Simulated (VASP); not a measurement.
# GW on Tellurium

Aim: the quasiparticle gap of Tellurium, and what it costs to get it. The cell has space group P3_121. The start is a cell from a database of measured crystal structures.

Main program and level: VASP 6.6.1; PBE; plane waves and PAW (Te_GW), in the first sound run; inputs show where later runs differ.

Most raw output is cut from this account.

The database entry behind the starting cell differs from later determinations by our own check (inner coordinate of an old entry), so it need not match the best structure at ambient conditions.

## 1. The structure

The structure is trigonal, space group P3_121 (No. 152). Conventional cell: a = 4.454 Å, b = 4.454 Å, c = 5.924 Å, α = 90.00°, β = 90.00°, γ = 120.00°. Te has 2 Te at 2.86 Å nearest.

## 2. Ground state

The orbitals come from a self-consistent PBE run with a tight EDIFF and a narrow smearing. KPOINTS_OPT adds the bands along a path, which shows whether the mesh holds the band edges.

INCAR reads:

```
SYSTEM = Te
PREC = Accurate
ENCUT = 300
EDIFF = 1E-08
NELM = 100
ISMEAR = 0
SIGMA = 0.01
LREAL = .FALSE.
ALGO = Normal
GGA = PE
NBANDS = 15
LORBIT = 11
LWAVE = .TRUE.
LCHARG = .FALSE.
KPAR = 4
```

POSCAR reads:

```
Te
1.0
    4.4540000000      0.0000000000      0.0000000000
   -2.2270000000      3.8572771485      0.0000000000
    0.0000000000      0.0000000000      5.9240000000
Te
3
Direct
    0.2690000000      0.0000000000      0.3333333333
    0.0000000000      0.2690000000      0.6666666667
    0.7310000000      0.7310000000      0.0000000000
```

KPOINTS reads:

```
Automatic mesh
0
Gamma
3 3 4
0 0 0
```

KPOINTS_OPT reads:

```
Line mode
12
Line-mode
Reciprocal
  0.00000000   0.00000000   0.00000000 GAMMA
  0.50000000   0.00000000   0.00000000 M

  0.50000000   0.00000000   0.00000000 M
  0.33333333   0.33333333   0.00000000 K

  0.33333333   0.33333333   0.00000000 K
  0.00000000   0.00000000   0.00000000 GAMMA

  0.00000000   0.00000000   0.00000000 GAMMA
  0.00000000   0.00000000   0.50000000 A

  0.00000000   0.00000000   0.50000000 A
  0.50000000   0.00000000   0.50000000 L

  0.50000000   0.00000000   0.50000000 L
  0.33333333   0.33333333   0.50000000 H

  0.33333333   0.33333333   0.50000000 H
  0.00000000   0.00000000   0.50000000 A

  0.50000000   0.00000000   0.50000000 L
  0.50000000   0.00000000   0.00000000 M

  0.33333333   0.33333333   0.00000000 K
  0.33333333   0.33333333   0.50000000 H
```

Potentials, in the order of the species: Te_GW (PBE family, release 64).

Run with:

```bash
$ mpirun -np 8 vasp_std
```

Wall time 13 s (8 MPI ranks of AMD EPYC 7R43, shared host); peak memory 0.96 GiB.

This step gave:

```
free energy (TOTEN)               : -9.420 eV
Fermi energy                      : 6.023 eV
pressure                          : 1.211 GPa
least gap on mesh and path        : 0.1381 eV
least direct gap on mesh and path : 0.1536 eV
```

The highest empty bands on the path are converged less tightly, to about 0.1 eV. Electronic bands along the path, in eV, zero at the valence-band top; v1 is the highest filled band, c1 the lowest empty one:

| point | v4 | v3 | v2 | v1 | c1 | c2 | c3 | c4 |
| --- | --- | --- | --- | --- | --- | --- | --- | --- |
| Γ | -2.77 | -1.70 | -1.70 | -0.86 | 0.98 | 0.98 | 1.58 | 4.98 |
| 0.55 of the way | -3.48 | -1.79 | -0.99 | -0.83 | 0.81 | 1.02 | 2.10 | 3.64 |
| M | -3.62 | -3.54 | -1.05 | -0.83 | 0.82 | 0.88 | 2.93 | 3.70 |
| 0.45 of the way | -3.49 | -3.42 | -1.83 | -1.78 | 1.62 | 1.93 | 3.53 | 3.60 |
| K | -3.10 | -3.10 | -2.96 | -2.73 | 2.84 | 2.84 | 3.14 | 4.85 |
| 0.45 of the way | -3.09 | -2.00 | -1.57 | -1.55 | 1.65 | 1.71 | 2.00 | 4.21 |
| Γ | -2.77 | -1.70 | -1.70 | -0.86 | 0.98 | 0.98 | 1.58 | 4.98 |
| 0.45 of the way | -2.53 | -1.54 | -1.51 | -0.88 | 0.68 | 0.73 | 1.13 | 4.44 |
| A | -2.69 | -1.34 | -1.05 | -1.05 | 0.44 | 0.46 | 0.46 | 4.01 |
| 0.45 of the way | -3.08 | -2.05 | -1.89 | -1.41 | 1.18 | 1.67 | 2.14 | 4.44 |
| L | -3.66 | -2.48 | -2.14 | -0.22 | 0.71 | 1.93 | 2.53 | 4.54 |
| 0.55 of the way | -4.48 | -1.38 | -1.21 | -0.11 | 0.67 | 1.50 | 1.93 | 5.00 |
| H | -5.04 | -0.99 | -0.02 | -0.02 | 0.14 | 1.30 | 1.30 | 5.91 |
| 0.55 of the way | -3.60 | -2.05 | -1.79 | -0.83 | 0.70 | 2.07 | 2.22 | 4.61 |
| A | -2.69 | -1.34 | -1.05 | -1.05 | 0.44 | 0.46 | 0.46 | 4.01 |
| jump to L | -3.66 | -2.48 | -2.14 | -0.22 | 0.71 | 1.93 | 2.53 | 4.54 |
| 0.55 of the way | -3.64 | -2.25 | -1.64 | -1.42 | 1.10 | 1.78 | 2.77 | 3.58 |
| M | -3.62 | -3.54 | -1.05 | -0.83 | 0.82 | 0.88 | 2.93 | 3.70 |
| jump to K | -3.10 | -3.10 | -2.96 | -2.73 | 2.84 | 2.84 | 3.14 | 4.85 |
| 0.45 of the way | -4.12 | -2.69 | -1.72 | -1.29 | 1.91 | 2.46 | 2.51 | 5.24 |
| H | -5.04 | -0.99 | -0.02 | -0.02 | 0.14 | 1.30 | 1.30 | 5.91 |

The cell has a gap of 0.138 eV on mesh and path. Spin-orbit coupling is left out, which can shift or reorder these edges. Forces of up to 0.15 eV/Å remain in these settings.

## 3. Empty bands, functional PBE

The next step needs empty bands that the ground-state run didn't converge, so the Hamiltonian is diagonalised exactly for NBANDS bands, in a single step. LOPTICS writes the k-derivatives of the orbitals (WAVEDER), which give the long-wavelength limit of the screening.

INCAR reads:

```
SYSTEM = Te
PREC = Accurate
ENCUT = 300
ISMEAR = 0
SIGMA = 0.01
LREAL = .FALSE.
GGA = PE
NBANDS = 520
ALGO = Exact
NELM = 1
LWAVE = .TRUE.
LCHARG = .FALSE.
LOPTICS = .TRUE.
NEDOS = 1000
CSHIFT = 0.1
```

POSCAR is that of step 2.

KPOINTS is that of step 2.

Run with:

```bash
$ mpirun -np 8 vasp_std
```

The job ended after 13 s (8 MPI ranks; peak memory 1.1 GiB).

The gap is read at the computed k points alone, so it is an upper bound if they miss the band edges.

A gap read on the k-mesh alone can miss the band edges.

Numbers from this step:

| Item | Value |
| --- | --- |
| gap on the k-mesh | 0.1536 eV |
| least direct gap on the k-mesh | 0.1536 eV |

WAVECAR now holds 520 bands for 18 electrons. Its independent-particle dielectric tensor has xx, yy, zz = 1391.1, 1391.1, 61.2 on this mesh, which isn't tested for convergence in mesh or bands and lacks local fields. A value this large is set by the few k points at the smallest gap, and it enters the screening of any GW step.

## 4. evGW0

This step: evGW0 on PBE; plane waves and PAW (Te_GW) (VASP 6.6.1).

The lowest NBANDSGW levels in G are updated for four passes while W stays fixed, so the result depends less on the starting levels.

INCAR reads:

```
SYSTEM = Te
PREC = Accurate
ENCUT = 300
ISMEAR = 0
SIGMA = 0.01
LREAL = .FALSE.
GGA = PE
NBANDS = 520
ALGO = EVGW0
NELMGW = 4
ENCUTGW = 170
NOMEGA = 48
PRECFOCK = Fast
NBANDSGW = 24
LWAVE = .FALSE.
LCHARG = .FALSE.
```

POSCAR is that of step 3.

KPOINTS is that of step 3.

Run with:

```bash
$ mpirun -np 8 vasp_std
```

Run time: 12 min. Hardware: 8 MPI ranks; peak memory 3.4 GiB.

Numbers from this step:

| Property | Result |
| --- | --- |
| quasiparticle gap on the mesh | 0.4808 eV |
| smallest direct quasiparticle gap on the mesh | 0.4808 eV |
| gap of the starting orbitals on the mesh | 0.1536 eV |

QP gap by iteration, by row:

| iteration | gap (eV) | direct gap (eV) |
| --- | --- | --- |
| 1 | 0.4446 | 0.4446 |
| 2 | 0.4761 | 0.4761 |
| 3 | 0.4802 | 0.4802 |
| 4 | 0.4808 | 0.4808 |

GW takes the gap from 0.154 to 0.481 eV. Spin-orbit coupling is left out. The value holds for 520 bands, ENCUTGW = 170 eV and this mesh, and isn't shown to be converged in them. VASP warns that the automatic setting of its frequency mesh failed and advises more k points, so the value is in doubt.

## 5. Orbitals for another starting point

This step: PBE; plane waves and PAW (Te_GW) (VASP 6.6.1).

A hybrid converges faster from good orbitals, so a cheap PBE run writes WAVECAR first.

INCAR reads:

```
SYSTEM = Te
PREC = Accurate
ENCUT = 300
EDIFF = 1E-05
NELM = 100
ISMEAR = 0
SIGMA = 0.01
LREAL = .FALSE.
ALGO = Normal
GGA = PE
NBANDS = 15
LORBIT = 11
LWAVE = .TRUE.
LCHARG = .FALSE.
KPAR = 4
NCORE = 2
```

POSCAR is that of step 4.

KPOINTS is that of step 4.

Run with:

```bash
$ mpirun -np 8 vasp_std
```

The job ended after 4 s (8 MPI ranks; peak memory 0.86 GiB; 26 s of CPU time).

Numbers from this step:

| Property | Result |
| --- | --- |
| Fermi energy | 6.054 eV |
| pressure | 1.220 GPa |
| gap on the k-mesh | 0.1532 eV |
| least direct gap on the k-mesh | 0.1532 eV |

The run ends at a pressure of 1.22 GPa, with forces up to 0.15 eV/Å.

## 6. Another starting point

This step: HSE06; plane waves and PAW (Te_GW) (VASP 6.6.1).

To see how much the result owes to its start, the ground state is made again with HSE06. A small SIGMA keeps every occupation at zero or full.

INCAR reads:

```
SYSTEM = Te
PREC = Accurate
ENCUT = 300
EDIFF = 1E-08
NELM = 100
ISMEAR = 0
SIGMA = 0.01
LREAL = .FALSE.
ALGO = Normal
LHFCALC = .TRUE.
AEXX = 0.25
GGA = PE
HFSCREEN = 0.2
LASPH = .TRUE.
NBANDS = 15
PRECFOCK = Fast
LORBIT = 11
LWAVE = .TRUE.
LCHARG = .FALSE.
KPAR = 4
```

POSCAR is that of step 5.

KPOINTS is that of step 5.

The WAVECAR or CHGCAR of an earlier step is read.

Run with:

```bash
$ mpirun -np 8 vasp_std
```

The job ended after 51 s (8 MPI ranks; peak memory 1.7 GiB; 6.6 min of CPU time).

The k-mesh is coarse for exact exchange; levels may shift by about 0.1 eV on a finer one. The PAW data sets were made with PBE, which is usual practice but a small mismatch for other functionals.

This step gave:

- free energy (TOTEN): -11.55 eV
- Fermi energy: 5.686 eV
- gap on the k-mesh: 0.6203 eV
- least direct gap on the k-mesh: 0.6203 eV

## 7. Empty bands, functional HSE06

ALGO = Exact makes the empty bands from the converged ground state in one step. LOPTICS writes the k-derivatives of the orbitals (WAVEDER), which give the long-wavelength limit of the screening.

INCAR reads:

```
SYSTEM = Te
PREC = Accurate
ENCUT = 300
ISMEAR = 0
SIGMA = 0.01
LREAL = .FALSE.
LHFCALC = .TRUE.
AEXX = 0.25
GGA = PE
HFSCREEN = 0.2
LASPH = .TRUE.
NBANDS = 520
PRECFOCK = Fast
ALGO = Exact
NELM = 1
LWAVE = .TRUE.
LCHARG = .FALSE.
LOPTICS = .TRUE.
NEDOS = 1000
CSHIFT = 0.1
```

POSCAR is that of step 6.

KPOINTS is that of step 6.

The WAVECAR or CHGCAR of an earlier step is read.

Run with:

```bash
$ mpirun -np 8 vasp_std
```

It took 4.2 min on 8 MPI ranks; peak memory 2.2 GiB; 33 min of CPU time.

## 8. G0W0

This step: G0W0 on HSE06; plane waves and PAW (Te_GW) (VASP 6.6.1).

One pass of GW corrects the levels to first order, with G and W from the starting orbitals.

INCAR reads:

```
SYSTEM = Te
PREC = Accurate
ENCUT = 300
ISMEAR = 0
SIGMA = 0.01
LREAL = .FALSE.
LHFCALC = .TRUE.
AEXX = 0.25
GGA = PE
HFSCREEN = 0.2
LASPH = .TRUE.
NBANDS = 520
PRECFOCK = Fast
ALGO = EVGW0
NELMGW = 1
ENCUTGW = 170
NOMEGA = 48
NBANDSGW = 24
LWAVE = .FALSE.
LCHARG = .FALSE.
```

POSCAR is that of step 7.

KPOINTS is that of step 7.

The run starts from files that an earlier step left in the folder.

Run with:

```bash
$ mpirun -np 8 vasp_std
```

Run time: 3.5 min. Hardware: 8 MPI ranks; peak memory 4 GiB; 27 min of CPU time.

Numbers from this step:

```
quasiparticle gap on the mesh                 : 0.6583 eV
smallest direct quasiparticle gap on the mesh : 0.6583 eV
gap of the starting orbitals on the mesh      : 0.6203 eV
```

GW takes the gap from 0.620 to 0.658 eV. That is +214 meV against the one-shot pass on PBE. Spin-orbit coupling is left out. The value holds for 520 bands, ENCUTGW = 170 eV and this mesh, and isn't shown to be converged in them. VASP warns that the automatic setting of its frequency mesh failed and advises more k points, so the value is in doubt.

## 9. Summary

This step: GW series: evGW0 on PBE, G0W0 on HSE06; plane waves and PAW (VASP 6.6.1).

No new run; the numbers come from the runs before.

Cost is wall time times ranks on a shared host, with the step that makes the empty bands. GW runs:

```csv
level,bands,ENCUTGW (eV),NOMEGA,k mesh,starting gap (eV),quasiparticle gap (eV),direct gap (eV),cost (core minutes)
evGW0 on PBE,520,170,48,3x3x4,0.1536,0.4808,0.4808,97.03
G0W0 on HSE06,520,170,48,3x3x4,0.6203,0.6583,0.6583,62.01
```

## 10. What came out

- evGW0 on PBE, 520 bands, ENCUTGW 170 eV, NOMEGA 48, mesh 3×3×4: 0.154 → 0.481 eV
- G0W0 on HSE06, 520 bands, ENCUTGW 170 eV, NOMEGA 48, mesh 3×3×4: 0.620 → 0.658 eV

**Reading.** evGW0 gives a quasiparticle gap of 0.481 eV on the mesh, 0.33 eV over the PBE gap on the same mesh. On mesh and path the starting valence top lies at (0.348, 0.303, 0.5) and the conduction bottom at (0.333, 0.333, 0.5), so the starting gap is indirect. At the starting level the gap on the GW mesh lies within 20 meV of that on the path. Over the final values of the levels run here the gap spans 0.481 to 0.658 eV. In evGW0 the first pass, which is the one-shot result, gives 0.445 eV and pass 4 gives 0.481 eV; the last pass changed the gap by +1 meV, so the loop is converged. One-shot gaps: 0.445 eV from PBE and 0.658 eV from HSE06. The starting gaps span 0.47 eV and the one-shot gaps 0.21 eV. Bands, response cutoff and mesh weren't tested for convergence. The orbitals give an independent-particle dielectric component as large as 1391 on this mesh, where the few k points at the small direct gap weigh too much; the screening isn't converged. Spin-orbit coupling is left out; with Te in the cell it can split or shift band edges, by an amount that depends on which atoms form them and isn't tested here. At HSE06 the same positions carry forces of up to 0.30 eV/Å. VASP warned that the automatic setting of its frequency mesh failed, and advised more k points, in all GW runs. Those values are in doubt. Not tabulated here, as repeats of values shown or as unfit to read for their mesh, reference level or band range: eps2 curves (empty bands); eps1 curves and static values (empty bands); gaps (empty bands).

## Rerun on a finer frequency grid

One thing was left open. The log of the run of step 4 says:

```text
 -----------------------------------------------------------------------------
|                                                                             |
|           W    W    AA    RRRRR   N    N  II  N    N   GGGG   !!!           |
|           W    W   A  A   R    R  NN   N  II  NN   N  G    G  !!!           |
|           W    W  A    A  R    R  N N  N  II  N N  N  G       !!!           |
|           W WW W  AAAAAA  RRRRR   N  N N  II  N  N N  G  GGG   !            |
|           WW  WW  A    A  R   R   N   NN  II  N   NN  G    G                |
|           W    W  A    A  R    R  N    N  II  N    N   GGGG   !!!           |
|                                                                             |
|     Automatic setting of frequency mesh for GW failed. Frequency mesh       |
|     properly not suitable for determining QP energies. Consider             |
|     increasing number of kpoints.                                           |
|                                                                             |
 -----------------------------------------------------------------------------
```

With NOMEGA = 48 and the range left to VASP, the grid reaches 193 eV, and near 10 eV its points lie 0.59 eV apart. Its first step, 0.29 eV, is too large beside a starting gap of 0.15 eV. The warning suggests more k points, but the grid itself can be refined on the same mesh. Unless CSHIFT is set, fewer frequencies also mean a wider broadening of the response, and a wide broadening shifts the quasiparticle levels.

The cure is more frequencies, with the end of the grid's dense part (OMEGAMAX) set by hand. CSHIFT is fixed as well, or the broadening would change with every grid. After a fresh ground state and empty bands, the GW step runs with these changes:

```diff
-NOMEGA = 48
+NOMEGA = 768
+MAXMEM = 1400
+OMEGAMAX = 30
+CSHIFT = 0.2
```

MAXMEM only caps each rank's memory. All runs of the test:

| run | NOMEGA | OMEGAMAX (eV) | CSHIFT (eV) | spacing near 10 eV (eV) | grid warning | gap (eV) | wall time |
| --- | --- | --- | --- | --- | --- | --- | --- |
| first run | 48 | default | default | 0.59 | yes | 0.481 | 12 min |
| the same again | 48 | default | default | 0.59 | yes | 0.481 | 12 min |
| test | 192 | 30 | 0.4 | 0.12 | yes | 0.470 | 22 min |
| test | 192 | 30 | 0.2 | 0.12 | yes | 0.441 | 21 min |
| test | 384 | 30 | 0.2 | 0.06 | yes | 0.441 | 38 min |
| rerun | 768 | 30 | 0.2 | 0.06 | no | 0.439 | 66 min |
| test | 768 | 30 | 0.1 | 0.06 | no | 0.423 | 57 min |

Doubling the grid from 384 to 768 points moves the gap by 2 meV, and the warning is gone. By the logs the larger grid is no finer near 10 eV, so it doesn't test the spacing there. Halving the broadening from 0.4 to 0.2 eV moves it by 28 meV, and halving it again by 16 meV. Apart from that spacing, the frequency integration is now good to about 0.04 eV. Differences are taken before rounding. The first run was on 8 MPI ranks of AMD EPYC 7R43 (Zen 3), shared host. The new runs used another build of VASP 6.6.1, on 13 MPI ranks of AMD EPYC (Zen 4) in a virtual machine, shared host.

Both GW runs, repeated in this way:

| run | first gap (eV) | rerun (eV) | change (eV) | NOMEGA | last doubling (eV) | wall time, on various hosts |
| --- | --- | --- | --- | --- | --- | --- |
| evGW0 on PBE (step 4) | 0.481 | 0.439 | -0.042 | 48 → 768 | -0.002 | 12 min (8 ranks) → 66 min (13 ranks) |
| G0W0 on HSE06 (step 8) | 0.658 | 0.622 | -0.036 | 48 → 384 | 0.000 | 3.5 min (8 ranks) → 6.7 min (13 ranks) |

The coarse grids put every gap about 0.04 eV too high. The reruns' values replace them. Differences between these gaps change by up to 0.005 eV. Any other number above that rests on the quasiparticle levels is still that of the coarse grid. The reruns keep the bands, response cutoff and k mesh of the first, so they say nothing about convergence in those.

[Lines on the potential files, build, host, timing and source positions are cut from VASP's logs without a mark.]

[Logs are printed without paths, hosts, clocks, repeated set-up lines and the standing remarks that a program may print on its own settings, such as how far it seeks lower states.]

[Hosts, paths, dates, database ids (printed as entryN), source tags and the programs' standing remarks are cut or masked in the printed files.]

[Pressures printed for these runs are not shown converged in the cutoff: they can be off by several GPa and have the wrong sign.]
